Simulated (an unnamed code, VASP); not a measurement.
# Ti2SnC in two plane-wave programs, part 2 of 2

One calculation is typed for both programs; each brings its own data sets. How far apart do they land? The structure shown comes from an earlier run, which isn't shown and may have moved the atoms alone.

VASP 6.6.1 and the unnamed code.

So far: The structure; the unnamed code: elastic constants, LDA; VASP: elastic constants, LDA.

## (3) VASP: elastic constants, LDA (continued)

Level of this step: LDA; plane waves and PAW (Ti_sv, Sn_d, C) (VASP).

Some long numbers in the logs are rounded to 6 decimals here.

From OUTCAR (step 3):

```text
ion  position               nearest neighbor table
   1  0.333  0.667  0.037-   7 1.82   7 1.82   7 1.82   4 2.14   4 2.14   4 2.14
   2  0.333  0.667  0.463-   8 1.82   8 1.82   8 1.82   3 2.14   3 2.14   3 2.14
   3  0.667  0.333  0.537-   8 1.82   8 1.82   8 1.82   2 2.14   2 2.14   2 2.14
   4  0.667  0.333  0.963-   7 1.82   7 1.82   7 1.82   1 2.14   1 2.14   1 2.14
   5  0.333  0.667  0.750-
   6  0.667  0.333  0.250-
   7  0.000  0.000  0.000-   4 1.82   1 1.82   1 1.82   4 1.82   4 1.82   1 1.82
   8  0.000  0.000  0.500-   3 1.82   2 1.82   2 1.82   3 1.82   3 1.82   2 1.82

  LATTYP: Found a hexagonal cell.
 ALAT       =     2.9463321132
 C/A-ratio  =     5.9154352775

 Subroutine GETGRP returns: Found 24 space group operations
 (whereof 12 operations were pure point group operations)

The static configuration has the point symmetry D_3d.
 The point group associated with its full space group is D_6h.

 Found      1 irreducible k-points:

   k-points           NKPTS =      1   k-points in BZ     NKDIM =      1   number of bands    NBANDS=     52

   dimension x,y,z NGX =    24 NGY =   24 NGZ =  140
   dimension x,y,z NGXF=    48 NGYF=   48 NGZF=  280

   ENCUT  =  600.0 eV  44.10 Ry    6.64 a.u.   5.88  5.88 34.81*2*pi/ulx,y,z

   NELECT =      84.0000    total number of electrons

 k-points in reciprocal lattice and weights: Automatic mesh
   0.00000000  0.00000000  0.00000000       1.000

 average (electrostatic) potential at core
       1 -70.0533       2 -70.0338       3 -70.0339       4 -70.0153       5-102.3652
       6-102.3633       7 -50.5494       8 -50.5488

 E-fermi :   8.2559

 k-point     1 :       0.0000    0.0000    0.0000
  band No.  band energies     occupation
    ...
     40       8.2135      1.45107
     41       8.2135      1.45107
     42       8.2135      1.45098
     43       8.2135      1.45098
     44       8.2893      0.63709
     45      10.2426      0.00000
     46      10.3563      0.00000
     47      13.4569      0.00000
     48      13.4569      0.00000
     49      13.4593      0.00000
    ...

  Total       -0.7655861     -0.7655861      0.7391395      0.0000000      0.0000000     -0.0000000
  in kB       -9.3614297     -9.3614297      9.0380458      0.0000000      0.0000000     -0.0000000
  external PRESSURE =      -3.2282712 kB  Pullay stress =       0.0000000 kB

  energy-cutoff  :      600.00
  volume of cell :      131.03
      direct lattice vectors                 reciprocal lattice vectors
     2.946332113  0.000000000  0.000000000     0.339405051  0.195955597  0.000000000
    -1.473166057  2.551598458  0.000000000     0.000000000  0.391911195  0.000000000
     0.000000000  0.000000000 17.428836922     0.000000000  0.000000000  0.057376175

 POSITION                                       TOTAL-FORCE (eV/Angst)
 -----------------------------------------------------------------------------------
      0.00000      1.70107      0.64663         0.000000      0.000000      0.146195
      0.00000      1.70107      8.06779        -0.000000     -0.000000     -0.321275
      1.47317      0.85053      9.36105        -0.000000     -0.000000      0.320462
      1.47317      0.85053     16.78221        -0.000000     -0.000000     -0.495846
      0.00000      1.70107     13.07163         0.000000     -0.000000     -0.000077
      1.47317      0.85053      4.35721        -0.000000     -0.000000      0.000067
      0.00000      0.00000     -0.01500        -0.000000     -0.000000      0.350373
      0.00000      0.00000      8.71442        -0.000000     -0.000000      0.000101
 -----------------------------------------------------------------------------------
    total drift:                               -0.000001     -0.000002      0.000043

  FREE ENERGIE OF THE ION-ELECTRON SYSTEM (eV)
  ---------------------------------------------------
  free  energy   TOTEN  =       -90.8157095221 eV

  energy  without entropy=      -90.5347139942  energy(sigma->0) =      -90.67521176

  SYMMETRIZED ELASTIC MODULI (kBar)
 Direction    XX          YY          ZZ          XY          YZ          ZX
 --------------------------------------------------------------------------------
 XX        4993.9333   1242.4983    105.9111     -0.0000      0.0000     -0.0000
 YY        1242.4983   4993.9333    105.9111      0.0000      0.0000     -0.0000
 ZZ         105.9111    105.9111   2649.4068      0.0000      0.0000     -0.0000
 XY           0.0000      0.0000      0.0000   1875.7175      0.0000     -0.0000
 YZ           0.0000      0.0000      0.0000      0.0000    605.0914      0.0000
 ZX          -0.0000      0.0000     -0.0000     -0.0000      0.0000    605.0916
 --------------------------------------------------------------------------------

 Eigenvectors and eigenvalues of the dynamical matrix
 ----------------------------------------------------

   1 f  =   35.195749 THz   221.141414 2PiTHz 1174.003822 cm-1   145.557857 meV
             X         Y         Z           dx          dy          dz
      0.000000  1.701066  0.646627    -0.166925   -0.000001   -0.000000
      0.000000  1.701066  8.067791     0.166925    0.000001    0.000000
      1.473166  0.850533  9.361045     0.166925    0.000001   -0.000000
      1.473166  0.850533 16.782210    -0.166925   -0.000001   -0.000000
      0.000000  1.701066 13.071628    -0.000000    0.000000    0.000000
      1.473166  0.850533  4.357209    -0.000000    0.000000   -0.000000
      0.000000  0.000000  0.000000     0.666537    0.000002   -0.000000
      0.000000  0.000000  8.714418    -0.666537   -0.000002    0.000000

   2 f  =   35.195749 THz   221.141414 2PiTHz 1174.003822 cm-1   145.557857 meV
             X         Y         Z           dx          dy          dz
      0.000000  1.701066  0.646627     0.000001   -0.166925   -0.000000
      0.000000  1.701066  8.067791    -0.000001    0.166925    0.000000
      1.473166  0.850533  9.361045    -0.000001    0.166925    0.000000
      1.473166  0.850533 16.782210     0.000001   -0.166925    0.000000
      0.000000  1.701066 13.071628    -0.000000   -0.000000    0.000000
      1.473166  0.850533  4.357209    -0.000000   -0.000000    0.000000
      0.000000  0.000000  0.000000    -0.000002    0.666537   -0.000000
      0.000000  0.000000  8.714418     0.000002   -0.666537   -0.000000

   3 f  =   35.195542 THz   221.140115 2PiTHz 1173.996925 cm-1   145.557002 meV
             X         Y         Z           dx          dy          dz
      0.000000  1.701066  0.646627     0.166932   -0.000000    0.000000
      0.000000  1.701066  8.067791     0.166932   -0.000000    0.000000
      1.473166  0.850533  9.361045     0.166932   -0.000000   -0.000000
      1.473166  0.850533 16.782210     0.166932   -0.000000    0.000000
      0.000000  1.701066 13.071628     0.000028   -0.000000    0.000000
      1.473166  0.850533  4.357209     0.000028   -0.000000   -0.000000
      0.000000  0.000000  0.000000    -0.666534    0.000002   -0.000000
      0.000000  0.000000  8.714418    -0.666534    0.000002   -0.000000

   4 f  =   35.195542 THz   221.140115 2PiTHz 1173.996925 cm-1   145.557002 meV
             X         Y         Z           dx          dy          dz
      0.000000  1.701066  0.646627     0.000000    0.166932    0.000000
      0.000000  1.701066  8.067791     0.000000    0.166932    0.000000
      1.473166  0.850533  9.361045     0.000000    0.166932    0.000000
      1.473166  0.850533 16.782210     0.000000    0.166932   -0.000000
      0.000000  1.701066 13.071628     0.000000    0.000028    0.000000
      1.473166  0.850533  4.357209     0.000000    0.000028    0.000000
      0.000000  0.000000  0.000000    -0.000002   -0.666534    0.000000
      0.000000  0.000000  8.714418    -0.000002   -0.666534   -0.000000

   5 f  =   23.143536 THz   145.415128 2PiTHz  771.985277 cm-1    95.713933 meV
             X         Y         Z           dx          dy          dz
      0.000000  1.701066  0.646627    -0.000000   -0.000000   -0.168348
      0.000000  1.701066  8.067791    -0.000000    0.000000   -0.168348
      1.473166  0.850533  9.361045    -0.000000    0.000000   -0.168348
      1.473166  0.850533 16.782210    -0.000000   -0.000000   -0.168348
      0.000000  1.701066 13.071628     0.000000    0.000000    0.002035
      1.473166  0.850533  4.357209     0.000000    0.000000    0.002035
      0.000000  0.000000  0.000000     0.000000    0.000000    0.665818
      0.000000  0.000000  8.714418     0.000000   -0.000000    0.665818

   6 f  =   23.129715 THz   145.328282 2PiTHz  771.524229 cm-1    95.656770 meV
             X         Y         Z           dx          dy          dz
      0.000000  1.701066  0.646627    -0.000000   -0.000000   -0.168166
      0.000000  1.701066  8.067791    -0.000000   -0.000000    0.168166
      1.473166  0.850533  9.361045    -0.000000   -0.000000    0.168166
      1.473166  0.850533 16.782210    -0.000000   -0.000000   -0.168166
      0.000000  1.701066 13.071628     0.000000   -0.000000    0.000000
      1.473166  0.850533  4.357209     0.000000   -0.000000    0.000000
      0.000000  0.000000  0.000000     0.000000    0.000000    0.665913
      0.000000  0.000000  8.714418     0.000000    0.000000   -0.665913

   7 f  =   21.314484 THz   133.922852 2PiTHz  710.974651 cm-1    88.149582 meV
             X         Y         Z           dx          dy          dz
      0.000000  1.701066  0.646627    -0.000000    0.000000   -0.499953
      0.000000  1.701066  8.067791     0.000000    0.000000   -0.499953
      1.473166  0.850533  9.361045     0.000000    0.000000    0.499953
      1.473166  0.850533 16.782210    -0.000000    0.000000    0.499953
      0.000000  1.701066 13.071628    -0.000000    0.000000   -0.009683
      1.473166  0.850533  4.357209    -0.000000   -0.000000    0.009683
      0.000000  0.000000  0.000000    -0.000000   -0.000000   -0.000000
      0.000000  0.000000  8.714418    -0.000000   -0.000000   -0.000000

   8 f  =   21.091942 THz   132.524578 2PiTHz  703.551444 cm-1    87.229222 meV
             X         Y         Z           dx          dy          dz
      0.000000  1.701066  0.646627    -0.000000    0.000000    0.500000
      0.000000  1.701066  8.067791     0.000000    0.000000   -0.500000
      1.473166  0.850533  9.361045     0.000000    0.000000    0.500000
      1.473166  0.850533 16.782210    -0.000000   -0.000000   -0.500000
      0.000000  1.701066 13.071628    -0.000000    0.000000    0.000000
      1.473166  0.850533  4.357209     0.000000    0.000000   -0.000000
      0.000000  0.000000  0.000000    -0.000000    0.000000    0.000000
      0.000000  0.000000  8.714418    -0.000000    0.000000   -0.000000

   9 f  =   11.933690 THz    74.981584 2PiTHz  398.065042 cm-1    49.353753 meV
             X         Y         Z           dx          dy          dz
      0.000000  1.701066  0.646627     0.500000    0.000007   -0.000000
      0.000000  1.701066  8.067791    -0.500000   -0.000007   -0.000000
      1.473166  0.850533  9.361045     0.500000    0.000007   -0.000000
      1.473166  0.850533 16.782210    -0.500000   -0.000007   -0.000000
      0.000000  1.701066 13.071628    -0.000000   -0.000000   -0.000000
      1.473166  0.850533  4.357209     0.000000    0.000000   -0.000000
      0.000000  0.000000  0.000000     0.000000   -0.000000   -0.000000
      0.000000  0.000000  8.714418    -0.000000    0.000000   -0.000000

  10 f  =   11.933690 THz    74.981584 2PiTHz  398.065042 cm-1    49.353753 meV
             X         Y         Z           dx          dy          dz
      0.000000  1.701066  0.646627    -0.000007    0.500000   -0.000000
      0.000000  1.701066  8.067791     0.000007   -0.500000    0.000000
      1.473166  0.850533  9.361045    -0.000007    0.500000    0.000000
      1.473166  0.850533 16.782210     0.000007   -0.500000    0.000000
      0.000000  1.701066 13.071628    -0.000000    0.000000   -0.000000
      1.473166  0.850533  4.357209     0.000000   -0.000000    0.000000
      0.000000  0.000000  0.000000    -0.000000   -0.000000    0.000000
      0.000000  0.000000  8.714418    -0.000000   -0.000000    0.000000

  11 f  =   11.933309 THz    74.979191 2PiTHz  398.052339 cm-1    49.352178 meV
             X         Y         Z           dx          dy          dz
      0.000000  1.701066  0.646627     0.500000   -0.000001   -0.000000
      0.000000  1.701066  8.067791     0.500000   -0.000001   -0.000000
      1.473166  0.850533  9.361045    -0.500000    0.000001   -0.000000
      1.473166  0.850533 16.782210    -0.500000    0.000001   -0.000000
    [... 145 further lines ...]
      0.000000  0.000000  0.000000    -0.151430   -0.034197    0.000000
      0.000000  0.000000  8.714418    -0.151430   -0.034197    0.000000

 ELASTIC MODULI CONTR FROM IONIC RELAXATION (kBar)
 Direction    XX          YY          ZZ          XY          YZ          ZX
 --------------------------------------------------------------------------------
 XX       -2689.9222   2615.8117   -235.9555     -0.0000      0.0000      0.0000
 YY        2615.8117  -2689.9222   -235.9555      0.0000     -0.0000     -0.0000
 ZZ        -235.9555   -235.9555  -1502.4862     -0.0000      0.0000      0.0000
 XY          -0.0000      0.0000     -0.0000  -2652.8670      0.0000      0.0000
 YZ           0.0000      0.0000      0.0000      0.0000   -572.8012      0.0000
 ZX           0.0000     -0.0000      0.0000      0.0000      0.0000   -572.8015
 --------------------------------------------------------------------------------

 TOTAL ELASTIC MODULI (kBar)
 Direction    XX          YY          ZZ          XY          YZ          ZX
 --------------------------------------------------------------------------------
 XX        2304.0111   3858.3100   -130.0444     -0.0000      0.0000      0.0000
 YY        3858.3100   2304.0111   -130.0444      0.0000     -0.0000     -0.0000
 ZZ        -130.0444   -130.0444   1146.9206     -0.0000      0.0000      0.0000
 XY          -0.0000      0.0000     -0.0000   -777.1495      0.0000      0.0000
 YZ           0.0000      0.0000      0.0000      0.0000     32.2902      0.0000
 ZX           0.0000     -0.0000      0.0000      0.0000      0.0000     32.2901
 --------------------------------------------------------------------------------

 total charge
# of ion       s       p       d       tot
------------------------------------------
    1        2.363   6.146   3.116  11.625
    2        2.363   6.146   3.116  11.625
    3        2.363   6.146   3.116  11.625
    4        2.363   6.146   3.116  11.625
    5        1.322   0.696   9.989  12.006
    6        1.322   0.696   9.989  12.006
    7        0.962   1.780   0.000   2.742
    8        0.962   1.780   0.000   2.742
--------------------------------------------------
tot         14.018  29.537  32.442  75.996
```

CONTCAR:

```
Ti2SnC
   1.00000000000000
     2.9463321132000000    0.0000000000000000    0.0000000000000000
    -1.4731660566000000    2.5515984580000000    0.0000000000000000
     0.0000000000000000    0.0000000000000000   17.4288369217000003
  Ti              Sn              C
     4     2     2
Direct
     0.3333333333999988    0.6666666667999976    0.0371009835999985
     0.3333333333999988    0.6666666667999976    0.4628990164000015
     0.6666666667999976    0.3333333333999988    0.5371009835999985
     0.6666666667999976    0.3333333333999988    0.9628990164000015
     0.3333333333999988    0.6666666667999976    0.7500000000000000
     0.6666666667999976    0.3333333333999988    0.2500000000000000
     0.0000000001000018    0.0000000001000018   -0.0008606426273531
     0.0000000001000018    0.0000000001000018    0.5000000000000000
```

The last energy, forces, stress and levels in OUTCAR belong to the last displaced cell, not to the cell of POSCAR. The k-mesh is coarse for a metal.

Levels, forces or a CONTCAR printed for this step are those of its last displaced cell, not of the structure at rest.

## (4) Side by side

Known differences besides the potentials themselves: the cutoff is 420 eV in the unnamed code and 600 eV in VASP; VASP's log shows a relativistic correction to its local exchange, the unnamed code's none; VASP takes each elastic constant from one size of strain, the unnamed code from those that its log lists. Total energies have different zeros and are not compared.

Compared:

| quantity | unnamed code | VASP | difference |
| --- | --- | --- | --- |
| C11 (GPa) | 240.4 | 230.4 | +4.34 % |
| C22 (GPa) | 240.4 | 230.4 | +4.34 % |
| C33 (GPa) | 118.7 | 114.7 | +3.53 % |
| C12 (GPa) | 407.4 | 385.8 | +5.60 % |
| C13 (GPa) | -11.3 | -13.0 | -12.77 % |
| C23 (GPa) | -11.3 | -13.0 | -12.77 % |
| C44 (GPa) | 1.0 | 3.2 | -69.67 % |
| C55 (GPa) | 1.0 | 3.2 | -69.67 % |
| C66 (GPa) | -83.5 | -77.7 | +7.48 % |

## (5) What came out

```json
{
  "difference in C44 (elastic constants, LDA)": "-70 %"
}
```

In words: The difference in C44 is -70 % (elastic constants, LDA), beyond the 5 % picked in this series as the mark of a large difference. What causes the difference of the elastic constants, LDA pair stays open here. 1 further pair of this series is not shown here. How closely two codes agree says nothing of how well the functional describes the real material.

Measured cost (LDA, Ti2SnC, 8 atoms, k-mesh 1×1×1), on shared hosts:

| program | run | cutoff | hardware | wall time |
| --- | --- | --- | --- | --- |
| unnamed code | elastic constants | 420 eV | 8 threads of Arm Neoverse V2 | 9.4 s |

## A fault in the set-up: too coarse a k mesh for elastic constants

The elastic constants of VASP's elastic run of Ti2SnC at LDA come from the Γ point alone. They are small differences of stresses, which magnify any error of sampling. Where there is no gap, a strain also moves states across the Fermi level, and with few k points each crossing weighs heavily, so the shear constants above all can be far off. VASP doesn't warn of that. The tensor has a negative eigenvalue, which would make the crystal mechanically unstable.

Below, "first run" is VASP's elastic run of Ti2SnC at LDA. The reruns have denser meshes. The cell needs mending first: a single point on an 18×18×4 mesh shows a stress of up to 87.5 GPa on it. It is relaxed there (ISIF = 3; 2 runs), which takes its volume from 16.38 to 14.18 Å³ an atom, and the series runs on that cell. The relaxation frees the cell's shape and the atoms too, within their symmetry. So the new constants are those of the relaxed structure (space group No. 194), which lies 2.502 eV an atom below the first run's on that mesh, and needn't be the material's lowest.

The rerun's KPOINTS:

```
Automatic mesh
0
Gamma
24 24 6
0 0 0
```

The runs side by side:

| run | k mesh | volume (Å³/atom) | C33 (GPa) | C12 (GPa) | C13 (GPa) | C66 (GPa) |
| --- | --- | --- | --- | --- | --- | --- |
| first run | 1×1×1 | 16.38 | 114.7 | 385.8 | -13.0 | -77.7 |
| the same again | 1×1×1 | 16.38 | 117.5 | 386.0 | -12.3 | -77.7 |
| test | 12×12×4 | 14.18 | 290.5 | 95.6 | 85.2 | 101.2 |
| test | 16×16×4 | 14.18 | 299.8 | 91.4 | 86.0 | 102.9 |
| test | 20×20×4 | 14.18 | 294.5 | 98.5 | 86.2 | 96.3 |
| rerun | 24×24×6 | 14.18 | 297.5 | 91.6 | 86.2 | 103.1 |

The last three rows agree within 7.1 GPa, so the tabulated values have converged to about that. The first run was on 2 MPI ranks of Intel Xeon Platinum 8488C (Sapphire Rapids), shared host. The later ones used another build of VASP 6.6.1, on AMD EPYC (Zen 3, Zen 4 and Zen 5) in virtual machines on shared hosts.

C33 goes from 114.7 to 297.5 GPa, C12 goes from 385.8 to 91.6 GPa, C13 goes from -13.0 to 86.2 GPa and C66 goes from -77.7 to 103.1 GPa. The rerun's tensor is that of a stable crystal, so the instability came from the set-up. The first constants, modes and cell are no properties of Ti2SnC. The unnamed code's run of that pair had the same setting and wasn't repeated, so the pair only shows how the two programs differ on such a set-up.

[Lines on the potential files, build, host, timing and source positions are cut from VASP's logs without a mark.]

[Logs are printed without paths, hosts, clocks, repeated set-up lines and the standing remarks that a program may print on its own settings, such as how far it seeks lower states.]

[Hosts, paths, dates, database ids (printed as entryN), source tags and the programs' standing remarks are cut or masked in the printed files.]

[VASP runs that did not converge can be left out without a line of their own.]
